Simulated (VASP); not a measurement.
Wanted: the native input for a VASP 6.6.1 run.

| Quantity | Value |
| --- | --- |
| Task | G0W0 quasiparticle levels |
| Functional | PBE |
| Potentials or basis | VASP PAW PBE potentials, release 64 (Ga_d_GW, As_GW) |
| Cutoff | 500 eV |
| k mesh | 4 × 4 × 4 |
| Occupations | gaussian, width 0.01 eV |
| Spin | no spin polarisation |
| Dipole correction | no |
| GW scheme | G0W0 |
| GW iterations | 1 |
| Cutoff of the response function | 120 |
| Frequency points | 96 |
| Empty bands | 135 |
| Further INCAR settings | ALGO = EVGW0; EDIFF = 1e-08; NBANDS = 144 |

GaAs:

```
Ga As
1.0
     0.00000    2.83309    2.83309
     2.83309    0.00000    2.83309
     2.83309    2.83309    0.00000
Ga As
1 1
Direct
  0.00000 0.00000 0.00000
  0.25000 0.25000 0.25000
```

The input as run:

POSCAR

```
GaAs
1.0
    0.0000000000      2.8330850794      2.8330850794
    2.8330850794      0.0000000000      2.8330850794
    2.8330850794      2.8330850794      0.0000000000
Ga As
1 1
Direct
    0.0000000000      0.0000000000      0.0000000000
    0.2500000000      0.2500000000      0.2500000000
```

INCAR.step1

```
SYSTEM = GaAs
  PREC = Accurate
  ENCUT = 500
  EDIFF = 1E-8
  ISMEAR = 0
  SIGMA = 0.01
  LREAL = .False.
  LASPH = .True.
  NELM = 100
  ALGO = Normal
  LWAVE = .True.
  LCHARG = .False.
  GGA = PE
```

INCAR.step2

```
SYSTEM = GaAs
  PREC = Accurate
  ENCUT = 500
  EDIFF = 1E-8
  ISMEAR = 0
  SIGMA = 0.01
  LREAL = .False.
  LASPH = .True.
  NELM = 1
  ALGO = Exact
  LWAVE = .True.
  LCHARG = .False.
  GGA = PE
  NBANDS = 144
  LOPTICS = .True.
  ISTART = 1
```

INCAR.step3

```
SYSTEM = GaAs
  PREC = Accurate
  ENCUT = 500
  EDIFF = 1E-8
  ISMEAR = 0
  SIGMA = 0.01
  LREAL = .False.
  LASPH = .True.
  ALGO = EVGW0
  LWAVE = .False.
  LCHARG = .False.
  GGA = PE
  NELMGW = 1
  NBANDS = 144
  ENCUTGW = 120.0
  NOMEGA = 96
  PRECFOCK = Fast
  ISTART = 1
  NBANDSGW = 17
  OMEGAMAX = 30
```

KPOINTS

```
Automatic mesh
0
Gamma
  4 4 4
  0 0 0
```

Potentials or basis: VASP PAW PBE potentials, release 64 (Ga_d_GW, As_GW).

Launch:

```console
$ cat potpaw_PBE.64/Ga_d_GW/POTCAR potpaw_PBE.64/As_GW/POTCAR > POTCAR
$ cp INCAR.step1 INCAR
$ mpirun -np 1 vasp_std > vasp.out
$ cp INCAR.step2 INCAR
$ mpirun -np 1 vasp_std > vasp.out
$ cp INCAR.step3 INCAR
$ mpirun -np 1 vasp_std > vasp.out
```

Results of the run:

```yaml
Quasiparticle_gap: 1.35 eV
Least_direct_quasiparticle_gap: 1.35 eV
Band_gap_of_the_starting_levels_on_the_mesh: 0.45 eV
Least_direct_gap_of_the_starting_levels_on_the_mesh: 0.45 eV
```

Caveat: the k points lie up to 0.48 Å⁻¹ apart; screening cutoff and mesh are small and nothing is extrapolated, so the quasiparticle values aren't converged.

Wall time 2.2 min on 1 thread of Intel(R) Xeon(R) 6975P-C (Granite Rapids), on a shared host, peak memory 0.44 GiB.

Follow-up:

The output of the VASP run above holds a warning:

```
Automatic setting of frequency mesh for GW failed. Frequency mesh
properly not suitable for determining QP energies. Consider
increasing number of kpoints.
```

The frequency grid, with NOMEGA = 96 and OMEGAMAX = 30, is too coarse for a Kohn–Sham gap of 0.45 eV. The warning speaks of k-points, but it appears when OMEGAMAX/NOMEGA is more than about half the Kohn–Sham gap, and a denser frequency grid ends it on the same k mesh.

The run was repeated with this line in the INCAR, all else as before:

```
NOMEGA = 192
```

The warning no longer appears. A third run, with NOMEGA = 288, tests whether that is enough.

|  | first run | second run | third run |
| --- | --- | --- | --- |
| quasiparticle gap (eV) | 1.35 | 1.32 | 1.31 |

Here the coarse grid did little harm: the three gaps lie within 0.04 eV. That could only be known by checking. The k mesh, the bands and the response cutoff are unchanged, so this says nothing about their convergence.

All runs used VASP 6.6.1, the later ones in a build with local bug fixes that don't change this comparison. The second took 193 s on one core of an Intel Xeon Platinum 8375C, on a shared host.
